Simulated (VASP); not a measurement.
# How thick must a slab of Pb(111) be?, part 5 of 7

How many layers does a slab of Pb(111) need before surface energy, work function and relaxation settle?

VASP 6.6.1; PBE; plane waves and PAW (Pb).

So far. Step 12 (Relaxing the slab, layers 8): The run ended after 18 ionic steps, 0.033 eV below its first step, once the forces on the free atoms met EDIFFG = -0.01. Step 13 (The vacuum level, layers 8): The vacuum level lies 3.83 eV above the Fermi level at the upper face; both faces agree, as the slab has next to no dipole.

### Step 14. Relaxing the slab, layers 9

System of this step: Pb(111). The cell holds 9 atoms: 9 Pb. Cell: a = 3.557 Å, b = 3.557 Å, c = 38.232 Å, α = 90.0°, β = 90.0°, γ = 60.0°. It derives from Pb. 9 layers of fcc Pb, cut at this functional's lattice. Vacuum lies along c.

INCAR

```
SYSTEM = Pb
PREC = Normal
ENCUT = 320
EDIFF = 1E-06
NELM = 120
ISMEAR = 1
SIGMA = 0.15
LREAL = .FALSE.
ALGO = Fast
GGA = PE
NBANDS = 27
LORBIT = 11
LWAVE = .FALSE.
LCHARG = .FALSE.
KPAR = 4
IBRION = 2
NSW = 50
ISIF = 2
EDIFFG = -0.01
POTIM = 0.4
MAXMIX = 40
```

POSCAR

```
Pb
1.0
    3.5566619275      0.0000000000      0.0000000000
    1.7783309637      3.0801595819      0.0000000000
    0.0000000000      0.0000000000     38.2320184263
Pb
9
Direct
    0.3333333300      0.3333333300      0.1961706500
    0.6666666700      0.6666666700      0.2721279900
    0.0000000000      0.0000000000      0.3480853300
    0.3333333300      0.3333333300      0.4240426600
    0.6666666700      0.6666666700      0.5000000000
    0.0000000000      0.0000000000      0.5759573400
    0.3333333300      0.3333333300      0.6519146700
    0.6666666700      0.6666666700      0.7278720100
    0.0000000000      0.0000000000      0.8038293500
```

KPOINTS

```
Automatic mesh
0
Gamma
12 12 1
0 0 0
```

PAW data sets: Pb (PBE family, release 64).

The run is started by

```
$ mpirun -np 4 vasp_std
```

Output:

```text
[banner, memory and clock lines left out]
running    4 mpi-ranks, on    1 nodes
[...]
LDA part: xc-table for (Slater+PW92), standard interpolation
 POSCAR, INCAR and KPOINTS ok, starting setup
[...]
entering main loop
       N       E                     dE             d eps       ncg     rms          rms(c)
DAV:   1     0.149945549577E+03    0.14995E+03   -0.83344E+03  1026   0.664E+02
DAV:   2    -0.135084271786E+02   -0.16345E+03   -0.15583E+03  1356   0.124E+02
DAV:   3    -0.309820525431E+02   -0.17474E+02   -0.17126E+02  1266   0.464E+01
DAV:   4    -0.318608540995E+02   -0.87880E+00   -0.87355E+00  1574   0.104E+01
[...]
RMM:  24    -0.317102284064E+02   -0.51909E-05   -0.18971E-07   460   0.134E-03    0.255E-03
RMM:  25    -0.317102317275E+02   -0.33212E-05   -0.28530E-07   596   0.158E-03    0.521E-04
RMM:  26    -0.317102319072E+02   -0.17968E-06    0.57540E-09   335   0.794E-04
 [... a notice as in an earlier step ...]

   1 F= -.31710232E+02 E0= -.31708121E+02  d E =-.317102E+02
[... from here on, the cycles between the ionic steps are left out ...]
   2 F= -.31717760E+02 E0= -.31715583E+02  d E =-.752849E-02
   3 F= -.31734993E+02 E0= -.31732677E+02  d E =-.247608E-01
   4 F= -.31742807E+02 E0= -.31740701E+02  d E =-.325755E-01
   5 F= -.31744477E+02 E0= -.31742251E+02  d E =-.342450E-01
   6 F= -.31744486E+02 E0= -.31742269E+02  d E =-.342537E-01
   7 F= -.31745597E+02 E0= -.31743452E+02  d E =-.111151E-02
   8 F= -.31747827E+02 E0= -.31745956E+02  d E =-.334125E-02
   9 F= -.31747155E+02 E0= -.31746075E+02  d E =-.266957E-02
  10 F= -.31748394E+02 E0= -.31746796E+02  d E =-.390855E-02
  11 F= -.31748725E+02 E0= -.31747147E+02  d E =-.331057E-03
  12 F= -.31748989E+02 E0= -.31747441E+02  d E =-.594435E-03
  13 F= -.31749117E+02 E0= -.31747575E+02  d E =-.128603E-03
 trial-energy change:   -0.000129  1 .order   -0.000113   -0.000175   -0.000051
 step:   8.2571(harm=  9.5777)  dis= 0.00537  next Energy=   -31.749123 (dE=-0.134E-03)
 reached required accuracy - stopping structural energy minimisation
```

The job ended after 73 s (4 MPI ranks of Intel Xeon 6975P-C (Granite Rapids), shared host; peak memory 1.1 GiB).

Parts of OUTCAR (step 14):

```text
  Total       -0.3628816     -0.3628816     -0.2399499      0.0000000      0.0000000      0.0000000
  in kB       -1.3881376     -1.3881376     -0.9178848      0.0000000      0.0000000      0.0000000
  external PRESSURE =      -1.2313867 kB  Pullay stress =       0.0000000 kB

 POSITION                                       TOTAL-FORCE (eV/Angst)
 -----------------------------------------------------------------------------------
      1.77833      1.02672      7.60707        -0.000000      0.000000      0.006747
      3.55666      2.05344     10.35038        -0.000000     -0.000000      0.001828
      0.00000      0.00000     13.26815        -0.000000     -0.000000      0.002949
      1.77833      1.02672     16.20008        -0.000000     -0.000000      0.003210
      3.55666      2.05344     19.11601        -0.000000      0.000000      0.000000
      0.00000      0.00000     22.03193         0.000000      0.000000     -0.003210
      1.77833      1.02672     24.96387         0.000000      0.000000     -0.002949
      3.55666      2.05344     27.88164         0.000000      0.000000     -0.001828
      0.00000      0.00000     30.62495         0.000000      0.000000     -0.006747
 -----------------------------------------------------------------------------------
    total drift:                                0.000000      0.000000     -0.000075

  FREE ENERGIE OF THE ION-ELECTRON SYSTEM (eV)
  ---------------------------------------------------
  free  energy   TOTEN  =       -31.7491172415 eV

  energy  without entropy=      -31.7444918487  energy(sigma->0) =      -31.74757544

[... 1 part as in an earlier step ...]

[... 3 further parts left out ...]
[key lines of the parts left out:]
E-fermi :   1.9872
```

The run ended after 13 ionic steps, 0.039 eV below its first step, once the forces on the free atoms met EDIFFG = -0.01.

The program warns that the highest band is occupied in this run, so too few bands may distort its numbers.

(Continued.)

[Lines on the potential files, build, host, timing and source positions are cut from VASP's logs without a mark.]

[Logs are printed without paths, hosts, clocks, repeated set-up lines and the standing remarks that a program may print on its own settings, such as how far it seeks lower states.]

[Hosts, paths, dates, database ids (printed as entryN), source tags and the programs' standing remarks are cut or masked in the printed files.]

[Runs that stopped without an error message from VASP are left out.]

[In band tables of VASP the shares of atoms and orbitals are scaled to a sum of 1 inside the atoms' spheres.]
